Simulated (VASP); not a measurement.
# Co2Si8As (a cell with a defect) in VASP: relaxation of the atoms with PBE

Aim: the relaxation of the atoms of Co2Si8As (a cell with a defect) with PBE.

Everything below comes from runs of VASP 6.6.1. Logs are shortened: lines on timing, memory, paths and dates and some standing lists are left out, and cuts for length are marked.

### 1 The cell of the first run

The cell holds a defect, 11 atoms: a = 5.401 Å, b = 5.401 Å, c = 5.401 Å, α = 90.00°, β = 90.00°, γ = 90.00°.

### 2 Relaxation of the atoms, PBE

INCAR

```
SYSTEM = Co2Si8As
PREC = Accurate ; ENCUT = 520
EDIFF = 1E-7 ; ISMEAR = -1
SIGMA = 0.5 ; LREAL = .False.
LASPH = .True. ; NELM = 120
ALGO = Normal ; ISIF = 2
LWAVE = .False. ; LCHARG = .False.
GGA = PE ; IBRION = 2
NSW = 90 ; EDIFFG = -0.02
GGA_COMPAT = .False. ; NELMIN = 4
```

KPOINTS

```
regular mesh
0
Gamma
  3 3 3
  0 0 0
```

POSCAR

```
Co2Si8As
1.0
    5.4005860000      0.0000000000      0.0000000000
    0.0000000000      5.4005860000      0.0000000000
    0.0000000000      0.0000000000      5.4005860000
As Co Si
1 2 8
Direct
   -0.5000000000     -0.5000000000      0.0000000000
   -0.0127969600      0.4966851700      0.5000311000
    0.4862560800     -0.0217290100      0.5000659900
    0.2633461400      0.2626162700      0.7386300700
    0.2500000000      0.7500000000      0.2500000000
    0.7500000000      0.2500000000      0.2500000000
    0.7500000000      0.7500000000      0.7500000000
    0.2631947500      0.2624275700      0.2612728400
    0.2500000000      0.7500000000      0.7500000000
    0.7500000000      0.2500000000      0.7500000000
    0.7500000000      0.7500000000      0.2500000000
```

Potentials or basis: VASP PAW PBE potentials, release 64 (As, Co, Si).

Launch:

```console
> cat potpaw_PBE.64/As/POTCAR potpaw_PBE.64/Co/POTCAR potpaw_PBE.64/Si/POTCAR > POTCAR
> mpirun -np 1 vasp_std > vasp.out
```

OUTCAR:

```text
SYSTEM = Co2Si8As
   PREC = Accurate
   ENCUT = 520
   EDIFF = 1E-7
   ISMEAR = -1
   LREAL = .False.
   LASPH = .True.
   NELM = 120
   ISIF = 2
   GGA = PE
   IBRION = 2
   NSW = 90
   EDIFFG = -0.02
   NELMIN = 4

 ion  position               nearest neighbor table
   1  0.500  0.500  0.000-   4 2.30   8 2.30   6 2.34   7 2.34   5 2.34   9 2.34  10 2.34  11 2.34

   2  0.987  0.497  0.500-  10 2.29   6 2.29   7 2.31  11 2.31   4 2.34   8 2.34   9 2.39   5 2.39

   3  0.486  0.978  0.500-   9 2.23   5 2.23   7 2.32  11 2.32   4 2.34   8 2.34  10 2.45   6 2.45

   4  0.263  0.263  0.739-   1 2.30   3 2.34   2 2.34   8 2.58  10 2.63   9 2.63   9 2.77  10 2.77
                             8 2.82
   5  0.250  0.750  0.250-   3 2.23   1 2.34   2 2.39   8 2.63   9 2.70  11 2.70   9 2.70  11 2.70
                             8 2.77
   6  0.750  0.250  0.250-   2 2.29   1 2.34   3 2.45   8 2.63  10 2.70  11 2.70  10 2.70  11 2.70
                             8 2.77
   7  0.750  0.750  0.750-   2 2.31   3 2.32   1 2.34   9 2.70  10 2.70  11 2.70  11 2.70  10 2.70
                             9 2.70
   8  0.263  0.262  0.261-   1 2.30   3 2.34   2 2.34   4 2.58   6 2.63   5 2.63   5 2.77   6 2.77
                             4 2.82
   9  0.250  0.750  0.750-   3 2.23   1 2.34   2 2.39   4 2.63   5 2.70   7 2.70   5 2.70   7 2.70
                             4 2.77
  10  0.750  0.250  0.750-   2 2.29   1 2.34   3 2.45   4 2.63   6 2.70   7 2.70   6 2.70   7 2.70
                             4 2.77
  11  0.750  0.750  0.250-   2 2.31   3 2.32   1 2.34   5 2.70   6 2.70   7 2.70   7 2.70   6 2.70
                             5 2.70

  LATTYP: Found a simple cubic cell.
 ALAT       =     5.4005860000

  Lattice vectors:

 A1 = (   5.4005860000,   0.0000000000,   0.0000000000)
 A2 = (   0.0000000000,   5.4005860000,   0.0000000000)
 A3 = (   0.0000000000,   0.0000000000,   5.4005860000)

Analysis of symmetry for initial positions (statically):
=====================================================================
 Subroutine PRICEL returns:
 Original cell was already a primitive cell.

 Routine SETGRP: Setting up the symmetry group for a
 simple cubic supercell.

 Subroutine GETGRP returns: Found  1 space group operations
 (whereof  1 operations were pure point group operations)
 out of a pool of 48 trial point group operations.

The static configuration has the point symmetry C_1 .

Analysis of symmetry for dynamics (positions and initial velocities):
=====================================================================
 Subroutine PRICEL returns:
 Original cell was already a primitive cell.

 Routine SETGRP: Setting up the symmetry group for a
 simple cubic supercell.

 Subroutine GETGRP returns: Found  1 space group operations
 (whereof  1 operations were pure point group operations)
 out of a pool of 48 trial point group operations.

The dynamic configuration has the point symmetry C_1 .

 Subroutine INISYM returns: Found  1 space group operations
 (whereof  1 operations are pure point group operations),
 and found     1 'primitive' translations

----------------------------------------------------------------------------------------

                                     Primitive cell

  volume of cell :     157.5153

  direct lattice vectors                    reciprocal lattice vectors
     5.400586000  0.000000000  0.000000000     0.185165091  0.000000000  0.000000000
     0.000000000  5.400586000  0.000000000     0.000000000  0.185165091  0.000000000
     0.000000000  0.000000000  5.400586000     0.000000000  0.000000000  0.185165091

  length of vectors
     5.400586000  5.400586000  5.400586000     0.185165091  0.185165091  0.185165091

  position of ions in fractional coordinates (direct lattice)
     0.500000000  0.500000000  0.000000000
     0.987203040  0.496685170  0.500031100
     0.486256080  0.978270990  0.500065990
     0.263346140  0.262616270  0.738630070
     0.250000000  0.750000000  0.250000000
     0.750000000  0.250000000  0.250000000
     0.750000000  0.750000000  0.750000000
     0.263194750  0.262427570  0.261272840
     0.250000000  0.750000000  0.750000000
     0.750000000  0.250000000  0.750000000
     0.750000000  0.750000000  0.250000000

  ion indices of the primitive-cell ions
   primitive index   ion index
                 1           1
                 2           2
                 3           3
                 4           4
                 5           5
                 6           6
                 7           7
                 8           8
                 9           9
                10          10
                11          11

----------------------------------------------------------------------------------------

 KPOINTS: regular mesh

Automatic generation of k-mesh.
 Grid dimensions read from file:
 generate k-points for:    3    3    3

 Generating k-lattice:

  Cartesian coordinates                     Fractional coordinates (reciprocal lattice)
     0.061721697  0.000000000  0.000000000     0.333333333  0.000000000  0.000000000
     0.000000000  0.061721697  0.000000000     0.000000000  0.333333333  0.000000000
     0.000000000  0.000000000  0.061721697     0.000000000  0.000000000  0.333333333

  Length of vectors
     0.061721697  0.061721697  0.061721697

  Shift w.r.t. Gamma in fractional coordinates (k-lattice)
     0.000000000  0.000000000  0.000000000

 Subroutine IBZKPT returns following result:
 ===========================================

 Found     14 irreducible k-points:

 Following reciprocal coordinates:
            Coordinates               Weight
  0.000000  0.000000  0.000000      1.000000
  0.333333  0.000000  0.000000      2.000000
  0.000000  0.333333  0.000000      2.000000
  0.000000  0.000000  0.333333      2.000000
  0.333333  0.333333  0.000000      2.000000
  0.000000  0.333333  0.333333      2.000000
  0.333333  0.000000  0.333333      2.000000
 -0.333333  0.333333  0.000000      2.000000
 -0.333333  0.000000  0.333333      2.000000
  0.000000 -0.333333  0.333333      2.000000
  0.333333  0.333333  0.333333      2.000000
 -0.333333  0.333333  0.333333      2.000000
 -0.333333 -0.333333  0.333333      2.000000
  0.333333 -0.333333  0.333333      2.000000
   k-points           NKPTS =     14   k-points in BZ     NKDIM =     14   number of bands    NBANDS=     33
   number of dos      NEDOS =    301   number of ions     NIONS =     11
   total plane-waves  NPLWV =  64000
   dimension x,y,z NGX =    40 NGY =   40 NGZ =   40
   dimension x,y,z NGXF=    80 NGYF=   80 NGZF=   80
   ions per type =               1   2   8
   NGX,Y,Z   is equivalent  to a cutoff of  12.31, 12.31, 12.31 a.u.
   NGXF,Y,Z  is equivalent  to a cutoff of  24.63, 24.63, 24.63 a.u.
 SYSTEM =  Co2Si8As
   PREC   = accura    normal or accurate (medium, high low for compatibility)
   ISTART =      0    job   : 0-new  1-cont  2-samecut
   ICHARG =      2    charge: 1-file 2-atom 10-const
   ISPIN  =      1    spin polarized calculation?
   LNONCOLLINEAR =      F non collinear calculations
   LSORBIT =      F    spin-orbit coupling
   LASPH  =      T    aspherical Exc in radial PAW
   ENCUT  =  520.0 eV  38.22 Ry    6.18 a.u.  10.04 10.04 10.04*2*pi/ulx,y,z
   NELM   =    120;   NELMIN=  4; NELMDL= -5     # of ELM steps
   EDIFF  = 0.1E-06   stopping-criterion for ELM
   LREAL  =      F    real-space projection
   EDIFFG = -.2E-01   stopping-criterion for IOM
   NSW    =     90    number of steps for IOM
   IBRION =      2    ionic relax: 0-MD 1-quasi-New 2-CG
   NFREE  =      1    steps in history (QN), initial steepest desc. (CG)
   ISIF   =      2    stress and relaxation
   ISYM   =      2    0-nonsym 1-usesym 2-fastsym
   POTIM  = 0.5000    time-step for ionic-motion
   TEBEG  =    0.0;   TEEND  =   0.0 temperature during run
   PSTRESS=    0.0 pullay stress
   NELECT =      55.0000    total number of electrons
   NUPDOWN=      -1.0000    fix difference up-down
   EMIN   =  10.00;   EMAX   =-10.00  energy-range for DOS
   EFERMI =   0.00;   METHOD = LEGACY
   ISMEAR =    -1;   SIGMA  =   0.50  broadening in eV -4-tet -1-fermi 0-gaus
   EFERMI_NEDOS =   21; number of points for ismear=-14 and -15
   IALGO  =     38    algorithm
   IMIX   =      4    mixing-type and parameters
     AMIX     =   0.40;   BMIX     =  1.00
     AMIX_MAG =   1.60;   BMIX_MAG =  1.00
  volume/ion in A,a.u.               =      14.32        96.63
  Fermi-wavevector in a.u.,A,eV,Ry     =   1.152802  2.178481 18.081506  1.328953
  Thomas-Fermi vector in A             =   2.289451
   LORBIT       =      0    0 simple, 1 ext, 2 COOP (PROOUT), +10 PAW based schemes
   GGA     = PE    functional components
   LHFCALC =     F    Hartree Fock is set to
   AEXX    =    0.0000 exact exchange contribution
   IVDW    =     0    specifies the selected vdW correction
   LEPSILON=     F    determine dielectric tensor
   LRPA    =     F    only Hartree local field effects (RPA)
 conjugate gradient relaxation of ions
 non-spin polarized calculation
  energy-cutoff  :      520.00
  volume of cell :      157.52
 maximum number of plane-waves:      4254
   NGX = 21   NGY = 21   NGZ = 21

--------------------------------------- Ionic step        1  -------------------------------------------

 number of electron      55.0000010 magnetization

 Free energy of the ion-electron system (eV)
  ---------------------------------------------------
  ext. energy  EPLUGINS =         0.00000000
  ---------------------------------------------------
  free energy    TOTEN  =       -60.71241636 eV

  energy without entropy =      -56.71925948  energy(sigma->0) =      -58.71583792

------------------------ aborting loop because EDIFF is reached ----------------------------------------

  FORCE on cell =-STRESS in cart. coord.  units (eV):
  Direction    XX          YY          ZZ          XY          YZ          ZX
  --------------------------------------------------------------------------------------
  -------------------------------------------------------------------------------------
  Total       15.8974195     15.9555574     11.4017355      0.2102222      0.0044208      0.0068319
  in kB      161.7016897    162.2930433    115.9735322      2.1382900      0.0449668      0.0694909
  external PRESSURE =     146.6560884 kB  Pullay stress =       0.0000000 kB
[... 116 lines left out ...]
  FREE ENERGIE OF THE ION-ELECTRON SYSTEM (eV)
  ---------------------------------------------------
  free  energy   TOTEN  =       -62.7739335170 eV

  energy  without entropy=      -58.8229218260  energy(sigma->0) =      -60.79842767

[... ionic steps 4 to 8 ...]

--------------------------------------- Ionic step        9  -------------------------------------------

 number of electron      54.9999998 magnetization

------------------------ aborting loop because EDIFF is reached ----------------------------------------
[... 85 lines left out ...]
--------------------------------------- Ionic step       11  -------------------------------------------

 number of electron      54.9999997 magnetization

 Free energy of the ion-electron system (eV)
  ---------------------------------------------------
  ext. energy  EPLUGINS =         0.00000000
  ---------------------------------------------------
  free energy    TOTEN  =       -62.94365956 eV

  energy without entropy =      -58.94774455  energy(sigma->0) =      -60.94570205

 E-fermi :   9.6378     XC(G=0): -11.2219

 val. band max:        9.6293620222   @ k =   0.0000   0.3333   0.3333
 cond. band min:       9.6707650344   @ k =  -0.3333   0.3333   0.0000
 fundamental gap:      0.0414030122
 Fermi energy:         9.6378308004

 k-point     1 :       0.0000    0.0000    0.0000
  band No.  band energies     occupation
      1      -5.1678      2.00000
      2      -1.7861      2.00000
      3      -0.2969      2.00000
      4      -0.2918      2.00000
      5      -0.2495      2.00000
      6       2.2537      2.00000
[... 531 lines left out ...]
  FREE ENERGIE OF THE ION-ELECTRON SYSTEM (eV)
  ---------------------------------------------------
  free  energy   TOTEN  =       -62.9436595577 eV

  energy  without entropy=      -58.9477445487  energy(sigma->0) =      -60.94570205

 reached required accuracy - stopping structural energy minimisation
```

It took 30 min on 1 thread of Intel Xeon 8259CL, shared host; peak memory 0.29 GiB.

What came out:

| Item | Value |
| --- | --- |
| Free energy | -62.9437 eV |
| Energy gained by relaxing | 202.8 meV/atom |
| Ionic steps | 11 |
| Pressure after relaxing | 9.2 GPa |
| Largest force after relaxing | 0.013 eV/Å |
| Band gap on the k mesh | zero (an odd number of electrons rules out a gap without spin polarisation) |

Forces on the atoms (eV/Å):
```
As   0.003 -0.010  0.000
Co  -0.004  0.002  0.000
Co  -0.007 -0.004  0.000
Si   0.001 -0.002  0.010
Si   0.005 -0.003  0.005
Si  -0.007  0.010  0.001
Si   0.005  0.001  0.006
Si   0.001 -0.002 -0.010
Si   0.005 -0.003 -0.005
Si  -0.007  0.010 -0.001
Si   0.005  0.001 -0.007
```

The path:
```tsv
step	energy change (eV)	largest force (eV/Å)	pressure (GPa)
1	0.0000	2.6537	14.67
2	-1.6999	1.2929	10.84
3	-2.0615	0.9724	11.02
4	-2.0673	0.9507	10.83
5	-2.1909	0.3924	9.88
6	-2.2152	0.2281	9.45
7	-2.2284	0.1013	9.18
8	-2.2291	0.0792	9.10
9	-2.2306	0.0408	9.13
10	-2.2309	0.0361	9.15
11	-2.2312	0.0127	9.17
```

Final structure:
```
CELL_PARAMETERS angstrom
5.40059 0.00000 0.00000
0.00000 5.40059 0.00000
0.00000 0.00000 5.40059
ATOMIC_POSITIONS crystal
As 0.50093 0.49853 0.00001
Co 0.00037 0.50085 0.50000
Co 0.49958 0.99962 0.50000
Si 0.22745 0.22795 0.74494
Si 0.22326 0.77685 0.24977
Si 0.77686 0.22321 0.25200
Si 0.77200 0.77250 0.74552
Si 0.22740 0.22790 0.25501
Si 0.22324 0.77688 0.75024
Si 0.77689 0.22320 0.74801
Si 0.77201 0.77251 0.25450
```

Levels at points of the mesh, in eV from the Fermi level:
| k point | band 24 | band 25 | band 26 | band 27 | band 28 | band 29 | band 30 | band 31 | band 32 | band 33 |
| --- | --- | --- | --- | --- | --- | --- | --- | --- | --- | --- |
| (0.00, 0.00, 0.00) | -1.86 | -0.79 | -0.75 | -0.71 | -0.08 | 0.89 | 0.94 | 1.04 | 1.07 | 1.29 |

Caveat: the k points lie up to 0.39 Å⁻¹ apart, too coarse for converged energies and pressures of a metal; the highest band isn't always empty, so the run may have too few bands; so wide a smearing shifts energies and pressures; an odd number of electrons without spin polarisation forces a metal; a magnetic or distorted state may lie lower. Spin polarisation is off, so any magnetic state and its effect on volume and gap are missing.

The gap in the log of VASP goes by the Fermi energy; the results here count the filled bands.

Follow-up:

The output of the VASP run above holds a warning:

```
Your highest band is occupied at some k-points! Unless you are
performing a calculation for an insulator or semiconductor, without
unoccupied bands, you have included TOO FEW BANDS!! Please increase
the parameter NBANDS in file INCAR to ensure that the highest band
is unoccupied at all k-points. It is always recommended to include
a few unoccupied bands to accelerate the convergence of
molecular-dynamics runs (even for insulators or semiconductors),
since the presence of unoccupied bands improves wavefunction
prediction and helps to suppress 'band-crossings'.
```

With 33 bands the highest one wasn't always empty. A run without an empty band can't tell whether further states should be occupied, and if they should, its results are off.

So the calculation was run again with this line in the INCAR, all else as before:

```
NBANDS = 47
```

The warning no longer appears.

|  | first run | second run |
| --- | --- | --- |
| energy per atom, σ → 0 (eV) | -5.5405 | -5.5372 |
| pressure (GPa) | 9.17 | 9.21 |

With the change the energy per atom rises by 0.0033 eV. As far as this setting goes, the second run's values are the better ones. The other settings and the input cell are as before, and weren't tested.

Both runs used VASP 6.6.1, the later one in a build with local bug fixes that don't change this comparison. The second took 9.8 min on one core of an Intel Xeon 6975P-C, on a shared host.
